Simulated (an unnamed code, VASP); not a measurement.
**One calculation of Si2Ge, two programs**

INCAR

```
ALGO = Normal
EDIFF = 1E-6
EDIFFG = -0.04
ENCUT = 600
GGA = PE
IBRION = 2
ISIF = 3
ISMEAR = 0
LASPH = True
LCHARG = False
LREAL = False
LWAVE = False
NELM = 100
NSW = 90
PREC = Accurate
SIGMA = 0.1
```

File KPOINTS:

```
k-points
0
Gamma
  6 6 2
```

Contents of POSCAR:

```
Si2Ge
1.0
    2.8983913400      0.0000000000      0.0000000000
   -1.4491956700      2.5100805300      0.0000000000
    0.0000000000      0.0000000000     13.6563845800
Si Ge
4 2
Direct
    0.3333333300      0.6666666700      0.7500000000
    0.3333333300      0.6666666700      0.4166666700
    0.6666666700      0.3333333300      0.2500000000
    0.6666666700      0.3333333300      0.5833333300
    0.3333333300      0.6666666700      0.0833333300
    0.6666666700      0.3333333300      0.9166666700
```

Input for the unnamed code:

```yaml
crystal:
  lattice:
    - [2.89839134, 0.0, 0.0]
    - [-1.44919567, 2.51008053, 0.0]
    - [0.0, 0.0, 13.65638458]
  atoms:
    - { symbol: Si, position: [0.33333333, 0.66666667, 0.75] }
    - { symbol: Si, position: [0.33333333, 0.66666667, 0.41666667] }
    - { symbol: Si, position: [0.66666667, 0.33333333, 0.25] }
    - { symbol: Si, position: [0.66666667, 0.33333333, 0.58333333] }
    - { symbol: Ge, position: [0.33333333, 0.66666667, 0.08333333] }
    - { symbol: Ge, position: [0.66666667, 0.33333333, 0.91666667] }
basis:
  ecutwfc: 420
kpoints:
  mp_grid: { grid: [6, 6, 2] }
hamiltonian:
  xc: pbe
scf:
  occupations: { method: gaussian, width: 0.1 }
  lower_state_search: "off"
output:
  forces: true
  stress: true
  eigenvalues: true
relax:
  adjacent_minimum: "off"
  f_tol: 0.04
  max_steps: 70
  cell: { stress_tol: 0.4 }
```

Alike in both runs: task relaxation of cell and atoms; functional PBE; k mesh 6 × 6 × 2; occupations gaussian, width 0.1 eV; no spin polarisation.

```csv
,VASP,unnamed code
version,VASP 6.6.1,unnamed code
potentials or method,"VASP PAW PBE potentials, release 64 (Si, Ge_d), cutoff 600 eV","scalar-relativistic, plane waves, PAW"
valence electrons in the cell,44,44
```

```csv
,VASP,unnamed code,unnamed code less VASP
"gap on the k mesh at the Fermi level, each at its own relaxed structure (eV)",none,none,-
relaxed volume (Å³/atom),16.72,16.73,+0.014
relaxed cell length with the largest relative difference (Å),12.578,12.608,+0.0303
```

A gap of «none» marks a metal or a gap that the smearing closes.

The k mesh is coarse, so the values compare programs but aren't converged. Noted on VASP's run: too few bands were computed for a metal, which may touch its energy and stress.

Run times:

|  | unnamed code | VASP |
| --- | --- | --- |
| wall time | 22 s | not given |
| run on | 1 thread | 1 core |
| processor | Intel Xeon 6975P-C (Granite Rapids) | AMD EPYC 7R13 (Zen 3) |
| launch command | `dft run input.yaml --threads 1 --pin off --max-ram 2560MiB --backend cpu --events-out ev --progress --plain --runs-dir out` | `mpirun -np 1 vasp_std > vasp.out` |

Each run was timed once on a host shared with other jobs, which can slow it. The unnamed code's time covers its whole relaxation, of 14 steps. The unnamed code was a development build. These times show the scale of the cost.

A second look at the settings:

There is a warning in the output of the VASP run above:

```
Your highest band is occupied at some k-points! Unless you are
performing a calculation for an insulator or semiconductor, without
unoccupied bands, you have included TOO FEW BANDS!! Please increase
the parameter NBANDS in file INCAR to ensure that the highest band
is unoccupied at all k-points. It is always recommended to include
a few unoccupied bands to accelerate the convergence of
molecular-dynamics runs (even for insulators or semiconductors),
since the presence of unoccupied bands improves wavefunction
prediction and helps to suppress 'band-crossings'.
```

With 26 bands the highest one wasn't always empty. A run without an empty band can't tell whether further states should be occupied, and if they should, its results are off.

So the calculation was run again with this line in the INCAR, all else as before:

```
NBANDS = 37
```

The warning no longer appears.

|  | first run | second run |
| --- | --- | --- |
| relaxed volume per atom (Å³) | 16.72 | 16.73 |
| relaxed length of the third cell vector (Å) | 12.578 | 12.601 |

Here the values hardly move, which could only be known by checking.

Both runs used VASP 6.6.1, the later one in a build with local bug fixes.
